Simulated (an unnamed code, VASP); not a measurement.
# TiSe2: VASP beside the unnamed code

Aim: how closely do two programs agree when they are given the same cell, functional and k mesh? The cell is taken from a series of runs on this material, whose earlier steps may have relaxed, scaled, displaced or heated it; both programs get it as it stands.

Main program and level: unnamed code; plane waves, with VASP 6.6.1 beside it; PBE.

### Step 1. Starting point

The cell holds 3 atoms: 1 Ti and 2 Se. Its edges and angles: a = 3.494 Å, b = 3.467 Å, c = 30.460 Å, α = 90.0°, β = 90.0°, γ = 120.2°. Vacuum lies along c.

### Step 2. The unnamed code: zone-centre phonons, PBE, pair 1

The unnamed code runs on its PAW soft_1 files.

Second derivatives magnify differences that forces hide, and they need a tight electronic threshold.

input.yaml

```yaml
crystal:
  lattice:
    - [3.4935676251, 0.0, 0.0]
    - [-1.7467838126, 2.99526313, 0.0]
    - [0.0, 0.0, 30.46]
  atoms:
    - { symbol: Ti, position: [0.3327489604, 0.6654979208, 0.3282994091] }
    - { symbol: Se, position: [0.6669588531, 0.3339177062, 0.3815794162] }
    - { symbol: Se, position: [0.6669588531, 0.3339177062, 0.2750194019] }
  periodic: [true, true, false]
kpoints:
  mp_grid: { grid: [9, 9, 1] }
hamiltonian:
  xc: pbe
  pseudopotentials: { kind: paw, paw: { folder: soft_1 } }
scf:
  occupations: { method: fixed }
output:
  eigenvalues: true
phonons:
  method: dfpt
```

On the command line:

```console
dft run input.yaml --threads 4 --pin off --max-ram 16384MiB --backend cpu --events-out ev --progress --plain --runs-dir out
```

Numbers of over 12 decimals in the logs are rounded to 6 here.

Log:

```text
Warning: crystal.symmetry: narrowed to the stabiliser of the run's FFT grids — unitary ops 4 → 2. A phonons.method: dfpt run fills in the rows of the dynamical matrix that it does not solve by its symmetry operations, which is exact only for operations that map its FFT grids onto themselves: filled in by any other, the frequencies could depend on the order in which like atoms are typed, or, by more than the grids' own error, on where the crystal sits among the grids' points. Excluded: 2 operations. The run can therefore solve more perturbations, solve them on more k-points, or both, and cost more. [rest of the remark cut]
Engine: dft, aarch64-unknown-linux-gnu
Pseudopotentials: kind: paw
Pseudopotential: Ti, paw, valence charge 12, recommended cutoff 420 eV (normal), soft_1/Ti.paw
Pseudopotential: Se, paw, valence charge 16, recommended cutoff 420 eV (normal), soft_1/Se.paw
Functional definition: PBE
  parameter kappa = 0.804
  parameter beta = 0.066725
  exchange = pbe_x(kappa = kappa, mu = beta*pi^2/3)
  correlation = pbe_c(beta = beta)
Crystal: 3 atoms, lattice volume = 318.738 Å³
Basis set: ecut = 420 eV, 6195 PW (Γ), exchange–correlation on 48×48×432 points (8 copies of the dense FFT grid, shifted against one another)
Bands: 27, of which v1, the nominal top of the filled ones, is band 22 counted from 1 (21 counted from 0)
Symmetry: 4 space group operations
k-points: 25 of 81 (irreducible under 2 space group operations, time reversal used)
Non-local potential: Ti, projectors of the file, l = 0: 3, l = 1: 2, l = 2: 3, l = 3: 1
Non-local potential: Se, projectors of the file, l = 0: 2, l = 1: 2, l = 2: 3, l = 3: 1
PAW form: soft (Blöchl's): semilocal exchange-correlation on the pseudo side does not see the compensation charge
PAW one-centre angular grid: Ti, 590 points (default); XC on 64 Gauss nodes
PAW one-centre angular grid: Se, 590 points (default); XC on 64 Gauss nodes
Initial density: superposition of atomic densities (neutral atoms: chi_scale 0, normalization atom)
Initial wavefunctions: pseudopotential atomic-orbital guess
Functional: x = pbe(κ = 0.804, μ = 0.219515), c = pbe(β = 0.066725)
SCF iter   1: F=—  HF=-13441.305065 eV  |F-HF|=—  |Δ(HF+E_count)|=         —  Δρ=2.25e-2  dr2=1.94e0  ethr=3.10e-3  ⟨swp⟩=6.0  Hψ=2807  notcnv=0  defer=53
preconditioner: auto → Resta (q_TF=auto, 1.961 Å⁻¹)  ε∞=2.2  [insulator: Δε(μ)=0.680 eV  Ē_g=7.448 eV  n_scr=18 (ndim 8)  ℏωp=8.3 eV  f_vac=0.764  ε∞_Penn≈2.2  vacuum switching on, ρ_ref=4.0e-3 e/Å³]
SCF iter   2: F=—  HF=-13441.153957 eV  |F-HF|=—  |Δ(HF+E_count)|=   1.51e-1  Δρ=2.13e-2  dr2=3.15e0  ethr=3.10e-3  ⟨swp⟩=4.0  Hψ=1534  notcnv=0  defer=61
SCF iter   3: F=—  HF=-13440.946632 eV  |F-HF|=—  |Δ(HF+E_count)|=   2.07e-1  Δρ=1.25e-2  dr2=8.34e-1  ethr=3.10e-3  ⟨swp⟩=3.5  Hψ=1037  notcnv=0  defer=52
SCF iter   4: F=—  HF=-13440.868595 eV  |F-HF|=—  |Δ(HF+E_count)|=   7.80e-2  Δρ=6.44e-3  dr2=1.92e-1  ethr=1.89e-3  ⟨swp⟩=2.0  Hψ=926  notcnv=0  defer=51
SCF iter   5: F=—  HF=-13440.850296 eV  |F-HF|=—  |Δ(HF+E_count)|=   1.83e-2  Δρ=7.94e-4  dr2=1.49e-3  ethr=4.36e-4  ⟨swp⟩=2.7  Hψ=898  notcnv=0  defer=61
SCF iter   6: F=—  HF=-13440.851597 eV  |F-HF|=—  |Δ(HF+E_count)|=   1.30e-3  Δρ=3.17e-4  dr2=1.87e-4  ethr=3.39e-6  ⟨swp⟩=3.0  Hψ=1479  notcnv=0  defer=74
SCF iter   7: F=—  HF=-13440.851656 eV  |F-HF|=—  |Δ(HF+E_count)|=   5.99e-5  Δρ=1.03e-4  dr2=5.61e-5  ethr=4.25e-7  ⟨swp⟩=3.0  Hψ=1314  notcnv=0  defer=75
SCF iter   8: F=—  HF=-13440.851644 eV  |F-HF|=—  |Δ(HF+E_count)|=   1.23e-5  Δρ=3.14e-5  dr2=1.38e-6  ethr=1.27e-7  ⟨swp⟩=2.7  Hψ=1226  notcnv=0  defer=73
SCF iter   9: F=—  HF=-13440.851696 eV  |F-HF|=—  |Δ(HF+E_count)|=   5.14e-5  Δρ=1.29e-5  dr2=2.65e-7  ethr=3.13e-9  ⟨swp⟩=3.6  Hψ=1357  notcnv=0  defer=73
SCF iter  10: F=—  HF=-13440.851696 eV  |F-HF|=—  |Δ(HF+E_count)|=   7.22e-8  Δρ=6.72e-6  dr2=1.42e-7  ethr=6.02e-10  ⟨swp⟩=2.8  Hψ=1305  notcnv=0  defer=70
SCF iter  11: F=—  HF=-13440.851696 eV  |F-HF|=—  |Δ(HF+E_count)|=   1.07e-8  Δρ=3.52e-7  dr2=3.37e-10  ethr=3.24e-10  ⟨swp⟩=3.4  Hψ=1115  notcnv=0  defer=63
SCF iter  12: F=-13440.851696 eV  HF=-13440.851696 eV  |F-HF|=1.15e-10  |Δ(HF+E_count)|=   2.08e-9  Δρ=7.64e-8  dr2=5.21e-11  ethr=1.00e-12  ⟨swp⟩=22.7  Hψ=6171  notcnv=0
SCF 1 converged in 12 iterations: F = -13440.851696 eV  dr2 = 5.21e-11
  greatest PAW one-centre occupation: 1.000 electrons in one spin orbital (limit 2), on the Se atom at site 2 (counted from 0), in its partial waves of l = 2
DFPT response loops at Γ: preconditioner auto → none (the input reference at scf.mixing.eps_inf says where Resta's filter doesn't serve); β = 0.50; Broyden in place of MSR1
SCF converged after 12 iterations
Free energy (F): -13440.851696 eV
Harris-Foulkes:  -13440.851696 eV  (|F-HF|=1.15e-10)
Internal energy: -13440.851696 eV  (E = F + TS)
E sigma→0 (E₀):  -13440.851696 eV
Fermi energy:    -6.093652 eV
--- Per-component energies (eV) ---
  E_band       = -1580.551373
  E_kinetic    = 501.124751
  E_local      = -105442.427232  (includes V_loc(G=0)·N_el)
  E_nonlocal   = -648.840425
  E_hartree    = 52442.336597
  E_xc         = -286.764832
  E_vxc        = -326.681285  (∫ρ·V_xc dr)
  E_paw        = -5301.359865  (= ΣΔE_a)
  E_vpaw       = -548.398331  (= ΣTr[D̂ρ^β])
  E_aug_tail   = -0.000828  (compensation charges beyond the density's cutoff)
  E_ewald      = 45295.080138
  E_smearing   = -0.000000  (= −TS)
  E_closure    = -0.000000  (closes the sum)
  Σ components = -13440.851696   (vs F -13440.851696, Δ=0.00e0)
--- Band table (eV; the first three rows and the last of 25) ---
  k-point 0: bands = [... 18 lower, -6.9489, -6.7734, -6.1512, -6.0937, -4.6821, -3.0019, -2.9779, -2.8397, ... 1 higher]
  k-point 1: bands = [... 18 lower, -6.9982, -6.9485, -6.3721, -6.1845, -4.7818, -3.2776, -3.1545, -3.0270, ... 1 higher]
  k-point 2: bands = [... 18 lower, -7.7324, -6.8323, -6.7773, -6.4391, -5.1402, -3.4547, -3.4030, -3.2997, ... 1 higher]
  k-point 24: bands = [... 18 lower, -8.8407, -7.8091, -7.6322, -6.4894, -5.2805, -3.6446, -3.5626, -3.0655, ... 1 higher]
--- Phonons (Γ-DFPT): 9 representative perturbations + reference, on 25 of 81 k-points (Σ response iterations 41) ---
  ASR residual: 8.342e-5 → 0.000e0 eV/Å²; symmetrization residual: 1.177e-5 eV/Å²
  The last average, over the group as it would stand without the narrowing to the FFT grids, took up to 3.069e-6 eV/Å² of the zone centre's force constants
  ASR residual per site (eV/Å²): 8.34e-5 5.00e-5 3.22e-5
  Γ frequencies (cm⁻¹): 0.00 0.00 0.00 64.24 67.25 212.35 221.54 225.85 299.72
  non-analytic LO–TO correction: not included (Born effective charges unavailable; polar crystals: no LO–TO splitting at Γ)
```

Elapsed: 68 s, on 4 threads of Arm Neoverse V1, shared host; peak memory 1.2 GiB.

(Continued in part 2 of 3.)

[Lines on the potential files, build, host, timing and source positions are cut from VASP's logs without a mark.]

[Logs are printed without paths, hosts, clocks, repeated set-up lines and the standing remarks that a program may print on its own settings, such as how far it seeks lower states.]

[Hosts, paths, dates, database ids (printed as entryN), source tags and the programs' standing remarks are cut or masked in the printed files.]

[VASP runs that did not converge can be left out without a line of their own.]
